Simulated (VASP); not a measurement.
Runs of VASP 6.6.1 on Si3As. The structure is that of space group Fm-3m (No. 225), or close to it. The cells are those of the table. The cell was generated, and may not be a known phase.

```tsv
task	cell	k mesh	cutoff (eV)	gap on the mesh (eV)	pressure (GPa)	relaxed volume (Å³/atom)
relaxation of cell and atoms	relaxed from a = 4.893 Å, angles 60.0°, 4 atoms	4 × 4 × 4	600	-	0.0	(a)
single point	a = 4.442 Å, angles 60.0°, 4 atoms	4 × 4 × 4	520	none	0.3	-
single point	a = 4.499 Å, angles 60.0°, 4 atoms	6 × 6 × 6	520	none	0.1	-
relaxation of cell and atoms	relaxed from a = 4.499 Å, angles 60.0°, 4 atoms	12 × 12 × 12	600	-	0.0	15.88
single point	a = 4.893 Å, angles 60.0°, 4 atoms	4 × 4 × 4	520	none	-14.8	-
single point	a = 4.478 Å, angles 60.0°, 4 atoms	12 × 12 × 12	520	none	0.1	-
```

Alike in all rows: level PBE; potentials or basis VASP PAW PBE potentials, release 64 (Si, As); no spin polarisation; smearing gaussian 0.1 eV.

Q: Estimate the missing entries.

A: (a) 15.54.

Caveats: some runs use coarse meshes; an odd number of electrons without spin polarisation forces a metal (at least some runs); a magnetic or distorted state may lie lower (at least some runs); the highest band isn't always empty, so the run may have too few bands (at least some runs); the volume moved by over 15 % at a fixed basis, so the end points are rough (at least some runs).

A k mesh can miss the band edges, and the runs leave out spin-orbit coupling on As.

A gap of «none» marks levels without a gap at the run's occupations.

Wall-clock times with 4 atoms in the input: PBE single point (4 runs), 6.8 to 38 s each; PBE cell relaxation (2 runs), 16 to 62 s each. They ran on one MPI rank of AMD EPYC 9R45 (Zen 5) or virtual AMD Turin. Launch command: `mpirun -np 1 vasp_std > vasp.out`. The times give a sense of scale, and aren't a controlled comparison. The hosts were shared with other jobs.

Refining the calculation:

The output of some of the VASP runs behind these results holds a warning:

```
Your highest band is occupied at some k-points! Unless you are
performing a calculation for an insulator or semiconductor, without
unoccupied bands, you have included TOO FEW BANDS!! Please increase
the parameter NBANDS in file INCAR to ensure that the highest band
is unoccupied at all k-points. It is always recommended to include
a few unoccupied bands to accelerate the convergence of
molecular-dynamics runs (even for insulators or semiconductors),
since the presence of unoccupied bands improves wavefunction
prediction and helps to suppress 'band-crossings'.
```

With so few bands the highest one wasn't always empty. A run without an empty band can't tell whether further states should be occupied, and if they should, its results are off.

The runs in the next table were repeated with the change shown and all else as before. The warning no longer appears. No other runs are compared here.

| run | change | quantity | first run | second run |
| --- | --- | --- | --- | --- |
| Si3As, PBE, 4×4×4 mesh | NBANDS default → 18 | relaxed volume per atom (Å³) | 15.54 | 15.49 |
| Si3As, PBE, 12×12×12 mesh | NBANDS default → 18 | relaxed volume per atom (Å³) | 15.88 | 15.89 |

The values in the table hardly move, which could only be known by checking.

All runs used VASP 6.6.1, the later ones in a build with local bug fixes. The second runs took 22 s to 100 s each on one core of an Intel Xeon, on a shared host.
